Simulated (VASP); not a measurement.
# Vibrations of AlAs: a test of the settings, part 2 of 2

Aim: test the modes of AlAs against the numerical settings. The starting structure is a measured crystal structure from the Crystallography Open Database.

VASP 6.6.1.

Results so far: reference T2 359.0 cm⁻¹.

## (3) Modes with a 5×5×5 mesh

Level of this step: LDA; plane waves and PAW (As, Al) (VASP).

Against step 2 the input has a 5×5×5 mesh.

Contents of INCAR:

```
SYSTEM = AlAs
PREC = Accurate
ENCUT = 450
EDIFF = 1E-08
NELM = 100
ISMEAR = 0
SIGMA = 0.03
LREAL = .FALSE.
ALGO = Normal
GGA = CA
NBANDS = 10
LORBIT = 11
LWAVE = .FALSE.
LCHARG = .FALSE.
KPAR = 8
IBRION = 8
LEPSILON = .TRUE.
LPEAD = .TRUE.
ISIF = 2
```

Contents of POSCAR:

```
AlAs
1.0
    0.0000000000      2.8188019897      2.8188019897
    2.8188019897      0.0000000000      2.8188019897
    2.8188019897      2.8188019897      0.0000000000
As Al
1 1
Direct
    0.7500000000      0.7500000000      0.7500000000
    0.0000000000      0.0000000000      0.0000000000
```

Contents of KPOINTS:

```
Automatic mesh
0
Gamma
5 5 5
0 0 0
```

Potentials, in the order of the species: As and Al (LDA family, release 64).

Command:

```bash
$ mpirun -np 8 vasp_std
```

The log of the run:

```text
[banner, memory and clock lines left out]
running    8 mpi-ranks, on    1 nodes
[...]
[... a notice as in an earlier step ...]

 LDA part: xc-table for (Slater(with rela. corr.)+CA(PZ))
 , standard interpolation
 POSCAR, INCAR and KPOINTS ok, starting setup
[...]
entering main loop
       N       E                     dE             d eps       ncg     rms          rms(c)
DAV:   1     0.109986727571E+02    0.10999E+02   -0.27702E+03   208   0.531E+02
DAV:   2    -0.100733083486E+02   -0.21072E+02   -0.19655E+02   276   0.851E+01
DAV:   3    -0.108048889522E+02   -0.73158E+00   -0.73087E+00   254   0.173E+01
DAV:   4    -0.108089396443E+02   -0.40507E-02   -0.40503E-02   232   0.149E+00
[...]
DAV:  11    -0.104769788136E+02   -0.15747E-05   -0.31265E-06   222   0.102E-02    0.643E-03
DAV:  12    -0.104769784297E+02    0.38384E-06   -0.15977E-06   222   0.515E-03    0.111E-03
DAV:  13    -0.104769784363E+02   -0.65313E-08   -0.45637E-08   228   0.141E-03
   1 F= -.10476978E+02 E0= -.10476978E+02  d E =-.124410E-10
[...]
RMM:  12    -0.467282719566E-01   -0.91192E-09    0.28719E-08   509   0.280E-06    0.883E-08
 first order change of Fermi-energy   0.21879E-03
 force on displaced ion       1 direction 1 :  -9.423   0.000   0.000
 Born effective charge ion    1 direction 1 :  -2.106   0.000   0.000
 Linear response progress:
  Degree of freedom:   2/  2
       N       E                     dE             d eps       ncg     rms          rms(c)
RMM:   1    -0.686423084292E-02   -0.68642E-02    0.24565E-03  1220   0.538E-01
RMM:   2    -0.595073017039E-02    0.91350E-03   -0.70795E-04   835   0.128E-01    0.495E-02
RMM:   3    -0.585991223885E-02    0.90818E-04    0.22568E-05   875   0.242E-02    0.301E-02
RMM:   4    -0.583237160947E-02    0.27541E-04   -0.28125E-05   852   0.204E-02    0.223E-03
[...]
RMM:   8    -0.581985888226E-02    0.91232E-07    0.34764E-09   904   0.369E-05    0.172E-05
RMM:   9    -0.581987564595E-02   -0.16764E-07    0.36752E-08   944   0.144E-05    0.254E-06
RMM:  10    -0.581986570620E-02    0.99397E-08    0.23167E-08   905   0.394E-06    0.700E-07
 first order change of Fermi-energy  -0.76042E-05
 force on displaced ion       2 direction 1 :  -9.429   0.000   0.000
 Born effective charge ion    2 direction 1 :   2.110   0.000   0.000
 Born effective charges drift removed
 Linear response finished
```

It took 25 s on 8 MPI ranks of Intel Xeon Platinum 8259CL at 2.50GHz (Skylake/Cascade Lake), shared host; peak memory 1.6 GiB.

Parts of OUTCAR (step 3):

```text
  Total        0.0198418      0.0198418      0.0198418      0.0000000      0.0000000      0.0000000
  in kB        0.7096876      0.7096876      0.7096876      0.0000000      0.0000000      0.0000000
  external PRESSURE =       0.7096876 kB  Pullay stress =       0.0000000 kB

 POSITION                                       TOTAL-FORCE (eV/Angst)
 -----------------------------------------------------------------------------------
      4.22820      4.22820      4.22820         0.000000      0.000000     -0.000000
      0.00000      0.00000      0.00000        -0.000000     -0.000000      0.000000
 -----------------------------------------------------------------------------------
    total drift:                               -0.000000     -0.000000     -0.000000

 MACROSCOPIC STATIC DIELECTRIC TENSOR (including local field effects in DFT)
 ------------------------------------------------------
           8.928542     0.000000     0.000000
          -0.000000     8.928542     0.000000
           0.000000     0.000000     8.928542
 ------------------------------------------------------

 MACROSCOPIC STATIC DIELECTRIC TENSOR IONIC CONTRIBUTION
 ------------------------------------------------------
           1.909417     0.000000    -0.000000
           0.000000     1.909417    -0.000000
          -0.000000    -0.000000     1.909417
 ------------------------------------------------------

[... 1 part as in an earlier step ...]

[... 1 further part left out ...]
```

With a 5×5×5 mesh the mode is T2 359.5 cm⁻¹, +0.5 cm⁻¹ from the reference.

## (4) Modes with a cutoff of 240 eV

Against step 2 the input has ENCUT = 240.

INCAR: that of step 3 with these lines changed.

```diff
@@ -2,3 +2,3 @@
 PREC = Accurate
-ENCUT = 450
+ENCUT = 240
 EDIFF = 1E-08
```

POSCAR is that of step 3.

Contents of KPOINTS:

```
Automatic mesh
0
Gamma
10 10 10
0 0 0
```

Command:

```bash
$ mpirun -np 8 vasp_std
```

The log of the run:

```text
[... set-up lines as in an earlier step ...]
 entering main loop
       N       E                     dE             d eps       ncg     rms          rms(c)
DAV:   1     0.358072037936E+01    0.35807E+01   -0.20040E+03   972   0.313E+02
DAV:   2    -0.103731072520E+02   -0.13954E+02   -0.13603E+02  1198   0.661E+01
DAV:   3    -0.108227805979E+02   -0.44967E+00   -0.44916E+00  1126   0.122E+01
DAV:   4    -0.108251175695E+02   -0.23370E-02   -0.23368E-02  1146   0.106E+00
[...]
DAV:  11    -0.105056631633E+02   -0.12251E-05   -0.25721E-06  1138   0.904E-03    0.623E-03
DAV:  12    -0.105056628509E+02    0.31244E-06   -0.16059E-06  1018   0.507E-03    0.147E-03
DAV:  13    -0.105056628556E+02   -0.47216E-08   -0.44611E-08  1090   0.130E-03
   1 F= -.10505663E+02 E0= -.10505663E+02  d E =-.184701E-15
 Linear response reoptimize wavefunctions to high precision
DAV:   1    -0.105056628517E+02    0.39474E-08   -0.55997E-09  1020   0.333E-04
DAV:   2    -0.105056628517E+02    0.44338E-11   -0.86222E-11   536   0.645E-05
 Linear response to external field (no local field effect), progress :
[...]
RMM:  12    -0.463513393164E-01   -0.10565E-07    0.47974E-08  3247   0.467E-06    0.910E-08
 first order change of Fermi-energy  -0.14824E-01
 force on displaced ion       1 direction 1 :  -9.433   0.000   0.000
 Born effective charge ion    1 direction 1 :  -2.127   0.000   0.000
 Linear response progress:
  Degree of freedom:   2/  2
       N       E                     dE             d eps       ncg     rms          rms(c)
RMM:   1    -0.664836932961E-02   -0.66484E-02    0.37478E-03  7751   0.521E-01
RMM:   2    -0.581700247141E-02    0.83137E-03   -0.54038E-04  5367   0.128E-01    0.496E-02
RMM:   3    -0.575293199558E-02    0.64070E-04   -0.19871E-05  5621   0.212E-02    0.300E-02
RMM:   4    -0.572005339875E-02    0.32879E-04   -0.16478E-05  5562   0.204E-02    0.214E-03
[...]
RMM:   9    -0.570931657966E-02   -0.17253E-07    0.12394E-08  6003   0.136E-05    0.250E-06
RMM:  10    -0.570929789606E-02    0.18684E-07   -0.11925E-10  5316   0.461E-06    0.316E-07
RMM:  11    -0.570929553589E-02    0.23602E-08   -0.93878E-09  3376   0.313E-06    0.767E-08
 first order change of Fermi-energy   0.15075E-01
 force on displaced ion       2 direction 1 :  -9.439   0.000   0.000
 Born effective charge ion    2 direction 1 :   2.125   0.000   0.000
 Born effective charges drift removed
 Linear response finished
```

It took 29 s on 8 MPI ranks; peak memory 1.6 GiB.

OUTCAR, selected parts (step 4):

```text
  Total       -0.0218976     -0.0218976     -0.0218976      0.0000000      0.0000000     -0.0000000
  in kB       -0.7832189     -0.7832189     -0.7832189      0.0000000      0.0000000     -0.0000000
  external PRESSURE =      -0.7832189 kB  Pullay stress =       0.0000000 kB

 POSITION                                       TOTAL-FORCE (eV/Angst)
 -----------------------------------------------------------------------------------
      4.22820      4.22820      4.22820         0.000000      0.000000      0.000000
      0.00000      0.00000      0.00000        -0.000000     -0.000000     -0.000000
 -----------------------------------------------------------------------------------
    total drift:                               -0.000001     -0.000001     -0.000001

 MACROSCOPIC STATIC DIELECTRIC TENSOR (including local field effects in DFT)
 ------------------------------------------------------
           9.415044     0.000000     0.000000
          -0.000000     9.415044     0.000000
           0.000000    -0.000000     9.415044
 ------------------------------------------------------

 MACROSCOPIC STATIC DIELECTRIC TENSOR IONIC CONTRIBUTION
 ------------------------------------------------------
           1.939250     0.000000     0.000000
           0.000000     1.939250     0.000000
           0.000000     0.000000     1.939250
 ------------------------------------------------------

[... 1 part as in an earlier step ...]

[... 1 further part left out ...]
```

With a cutoff of 240 eV the mode is T2 359.7 cm⁻¹, +0.7 cm⁻¹ from the reference.

## (5) Modes with a 12×12×12 mesh

Against step 2 the input has a 12×12×12 mesh.

INCAR: that of step 4 with these lines changed.

```diff
@@ -2,3 +2,3 @@
 PREC = Accurate
-ENCUT = 240
+ENCUT = 450
 EDIFF = 1E-08
```

POSCAR is that of step 4.

Contents of KPOINTS:

```
Automatic mesh
0
Gamma
12 12 12
0 0 0
```

Command:

```bash
$ mpirun -np 8 vasp_std
```

The log of the run:

```text
[... set-up lines as in an earlier step ...]
 entering main loop
       N       E                     dE             d eps       ncg     rms          rms(c)
DAV:   1     0.114378853328E+02    0.11438E+02   -0.28123E+03  1464   0.533E+02
DAV:   2    -0.995121492067E+01   -0.21389E+02   -0.20239E+02  1922   0.863E+01
DAV:   3    -0.108291129091E+02   -0.87790E+00   -0.87635E+00  1782   0.180E+01
DAV:   4    -0.108354009037E+02   -0.62880E-02   -0.62875E-02  1740   0.175E+00
[...]
DAV:  11    -0.105159378450E+02   -0.12110E-05   -0.25058E-06  1736   0.942E-03    0.620E-03
DAV:  12    -0.105159375015E+02    0.34350E-06   -0.15298E-06  1550   0.503E-03    0.129E-03
DAV:  13    -0.105159375049E+02   -0.33211E-08   -0.41395E-08  1666   0.136E-03
   1 F= -.10515938E+02 E0= -.10515938E+02  d E =-.297150E-15
 Linear response reoptimize wavefunctions to high precision
DAV:   1    -0.105159375032E+02    0.16548E-08   -0.50190E-09  1580   0.327E-04
DAV:   2    -0.105159375032E+02    0.24329E-10   -0.88044E-11   820   0.686E-05
 Linear response to external field (no local field effect), progress :
[...]
force on displaced ion       1 direction 1 :  -9.396   0.000   0.000
 Born effective charge ion    1 direction 1 :  -2.127   0.000   0.000
 Linear response progress:
  Degree of freedom:   2/  2
       N       E                     dE             d eps       ncg     rms          rms(c)
RMM:   1    -0.701123723055E-02   -0.70112E-02    0.10102E-03 13100   0.539E-01
RMM:   2    -0.592740383825E-02    0.10838E-02   -0.54460E-04  8701   0.132E-01    0.494E-02
RMM:   3    -0.585942480771E-02    0.67979E-04   -0.58674E-06  9271   0.243E-02    0.300E-02
RMM:   4    -0.582799717066E-02    0.31428E-04   -0.15781E-05  9059   0.203E-02    0.219E-03
RMM:   5    -0.581998070484E-02    0.80165E-05   -0.21598E-07  9527   0.288E-03    0.671E-04
RMM:   6    -0.581730844422E-02    0.26723E-05   -0.88248E-08  9514   0.838E-04    0.224E-04
RMM:   7    -0.581693421076E-02    0.37423E-06   -0.26542E-07  9585   0.221E-04    0.412E-05
RMM:   8    -0.581687747428E-02    0.56736E-07   -0.28253E-09  9702   0.411E-05    0.170E-05
RMM:   9    -0.581688594860E-02   -0.84743E-08    0.70591E-09  9866   0.201E-05    0.247E-06
 first order change of Fermi-energy  -0.14716E-01
 force on displaced ion       2 direction 1 :  -9.400  -0.000  -0.000
 Born effective charge ion    2 direction 1 :   2.126   0.000   0.000
 Born effective charges drift removed
 Linear response finished
```

It took 1.9 min on 8 MPI ranks; peak memory 3.9 GiB; 15 min of CPU time.

From OUTCAR (step 5):

```text
  Total       -0.0004869     -0.0004869     -0.0004869      0.0000000      0.0000000     -0.0000000
  in kB       -0.0174166     -0.0174166     -0.0174166      0.0000000      0.0000000     -0.0000000
  external PRESSURE =      -0.0174166 kB  Pullay stress =       0.0000000 kB

 POSITION                                       TOTAL-FORCE (eV/Angst)
 -----------------------------------------------------------------------------------
      4.22820      4.22820      4.22820        -0.000000     -0.000000     -0.000000
      0.00000      0.00000      0.00000         0.000000      0.000000      0.000000
 -----------------------------------------------------------------------------------
    total drift:                               -0.000000     -0.000000     -0.000000

 MACROSCOPIC STATIC DIELECTRIC TENSOR (including local field effects in DFT)
 ------------------------------------------------------
           9.440306     0.000000     0.000000
           0.000000     9.440306     0.000000
          -0.000000     0.000000     9.440306
 ------------------------------------------------------

 MACROSCOPIC STATIC DIELECTRIC TENSOR IONIC CONTRIBUTION
 ------------------------------------------------------
           1.946871    -0.000000     0.000000
          -0.000000     1.946871     0.000000
           0.000000     0.000000     1.946871
 ------------------------------------------------------

[... 1 part as in an earlier step ...]

[... 1 further part left out ...]
```

With a 12×12×12 mesh the mode is T2 358.9 cm⁻¹, -0.1 cm⁻¹ from the reference.

## (6) Modes with finite displacements

Against step 2 the input has IBRION = 6, NFREE = 2, POTIM = 0.015, no LEPSILON and no LPEAD (also changed: NSW).

INCAR: that of step 5 with these lines changed.

```diff
@@ -15,5 +15,6 @@
 KPAR = 8
-IBRION = 8
-LEPSILON = .TRUE.
-LPEAD = .TRUE.
+IBRION = 6
+NFREE = 2
+POTIM = 0.015
+NSW = 1
 ISIF = 2
```

POSCAR is that of step 5.

Contents of KPOINTS:

```
Automatic mesh
0
Gamma
10 10 10
0 0 0
```

Command:

```bash
$ mpirun -np 8 vasp_std
```

The log of the run:

```text
[... set-up lines as in an earlier step ...]
 entering main loop
       N       E                     dE             d eps       ncg     rms          rms(c)
[... 13 cycles as in an earlier step ...]
   1 F= -.10515687E+02 E0= -.10515687E+02  d E =-.522969E-15
[...]
2 F= -.10514631E+02 E0= -.10514631E+02  d E =-.205746E-23
[...]
3 F= -.10514631E+02 E0= -.10514631E+02  d E =-.393544E-23
[...]
4 F= -.10514630E+02 E0= -.10514630E+02  d E =-.409175E-23
[...]
5 F= -.10514630E+02 E0= -.10514630E+02  d E =-.210922E-23
 Finite differences progress:
  Degree of freedom:   2/  2
  Displacement:        2/  2
  Total:               4/  4
```

Run time: 28 s. Hardware: 8 MPI ranks; peak memory 2 GiB; 3.6 min of CPU time.

OUTCAR, selected parts (step 6):

```text
  Total       -0.0004734      0.0023335      0.0023335      0.0000000      0.1214469      0.0000000
  in kB       -0.0169305      0.0834639      0.0834639      0.0000000      4.3438332      0.0000000
  external PRESSURE =       0.0499991 kB  Pullay stress =       0.0000000 kB

 POSITION                                       TOTAL-FORCE (eV/Angst)
 -----------------------------------------------------------------------------------
      4.22820      4.22820      4.22820        -0.140894     -0.000000     -0.000000
     -0.01500      0.00000      0.00000         0.140894      0.000000      0.000000
 -----------------------------------------------------------------------------------
    total drift:                                0.000036     -0.000000     -0.000000

  FREE ENERGIE OF THE ION-ELECTRON SYSTEM (eV)
  ---------------------------------------------------
  free  energy   TOTEN  =       -10.5146300703 eV

  energy  without entropy=      -10.5146300703  energy(sigma->0) =      -10.51463007

[... 2 parts as in an earlier step ...]

[... 1 further part left out ...]
[key lines of the parts left out:]
E-fermi :   4.1270
```

The last energy, forces and stress in OUTCAR belong to the last displaced cell, not to that of POSCAR.

With finite displacements the mode is T2 358.9 cm⁻¹, -0.1 cm⁻¹ from the reference.

## (7) The runs compared

| run | T2 | method | core minutes |
| --- | --- | --- | --- |
| reference | 359.0 | perturbation theory | 10.3 |
| a 5×5×5 mesh | 359.5 | perturbation theory | 3.33 |
| a cutoff of 240 eV | 359.7 | perturbation theory | 3.87 |
| a 12×12×12 mesh | 358.9 | perturbation theory | 15.6 |
| finite displacements | 358.9 | finite displacements | 3.73 |

Modes are in cm⁻¹, degenerate ones as one, matched between runs by symmetry and order. A number in brackets counts the listed modes of one symmetry from the lowest. The symmetry labels come from an automatic analysis and can be wrong where levels nearly coincide. Core minutes are wall time times ranks of the run shown, on a shared host.

## (8) Summary of results

```
T2, reference            : 359.0 cm⁻¹
T2, a 5×5×5 mesh         : 359.5 cm⁻¹
T2, a cutoff of 240 eV   : 359.7 cm⁻¹
T2, a 12×12×12 mesh      : 358.9 cm⁻¹
T2, finite displacements : 358.9 cm⁻¹
```

**Reading.** The largest change comes with a cutoff of 240 eV: +0.7 cm⁻¹ in T2. On finer settings the modes change by up to -0.1 cm⁻¹ in T2 with a 12×12×12 mesh. Other changes move the modes by more: +0.5 cm⁻¹ in T2 with a 5×5×5 mesh and +0.7 cm⁻¹ in T2 with a cutoff of 240 eV. The dielectric constants and Born charges in the logs aren't compared here; at a small gap they can be far off, and in a run without a gap they mean nothing. The frequencies are harmonic, and the splitting of polar modes by their long-range field is left out. Further runs on this material are not shown.

## A fault in the set-up: too coarse a k mesh for the dielectric tensor

The dielectric tensor of the phonon run in step 3 comes from a 5×5×5 mesh. It converges far more slowly with the k mesh than the energy does, because the transitions with the least energy weigh most and often lie in a small part of the zone. VASP doesn't warn of that, so only denser meshes can show it.

The rerun has a denser mesh (without the modes, to save time). Changes to INCAR:

```diff
-IBRION = 8
```

KPOINTS:

```
Automatic mesh
0
Gamma
10 10 10
0 0 0
```

Before and after:

| run | k mesh | ε∞ xx | wall time |
| --- | --- | --- | --- |
| first run | 5×5×5 | 8.929 | 25 s |
| the same again | 5×5×5 | 8.929 | 22 s |
| test | 8×8×8 | 9.327 | 22 s |
| rerun | 10×10×10 | 9.410 | 32 s |

The last step of the series changes these results by at most 0.083 in ε∞, which is about how well the rerun is converged in this setting. The first run was on 8 MPI ranks of Intel Xeon Platinum 8259CL at 2.50GHz (Skylake/Cascade Lake), shared host. The new runs used another build of VASP 6.6.1, on 16 MPI ranks of AMD EPYC (Zen 4) in a virtual machine, shared host.

The same test was made on these other runs of the study:

| run | quantity | first | rerun | wall time, on various hosts |
| --- | --- | --- | --- | --- |
| LDA phonon run, 10×10×10 mesh (step 4), rerun on 20×20×20 | ε∞ xx | 9.415 | 9.463 | 29 s (8 ranks) → 74 s (8 ranks) |
| LDA phonon run, 12×12×12 mesh (step 5), rerun on 24×24×24 | ε∞ xx | 9.440 | 9.457 | 1.9 min (8 ranks) → 4.2 min (8 ranks) |

ε∞ xx goes from 8.929 to 9.410 (+5.4 %). The new values replace the first ones. Whatever else rests on the first run is still printed as it gave it, and may be off too.

[Lines on the potential files, build, host, timing and source positions are cut from VASP's logs without a mark.]

[Logs are printed without paths, hosts, clocks, repeated set-up lines and the standing remarks that a program may print on its own settings, such as how far it seeks lower states.]

[Hosts, paths, dates, database ids (printed as entryN), source tags and the programs' standing remarks are cut or masked in the printed files.]
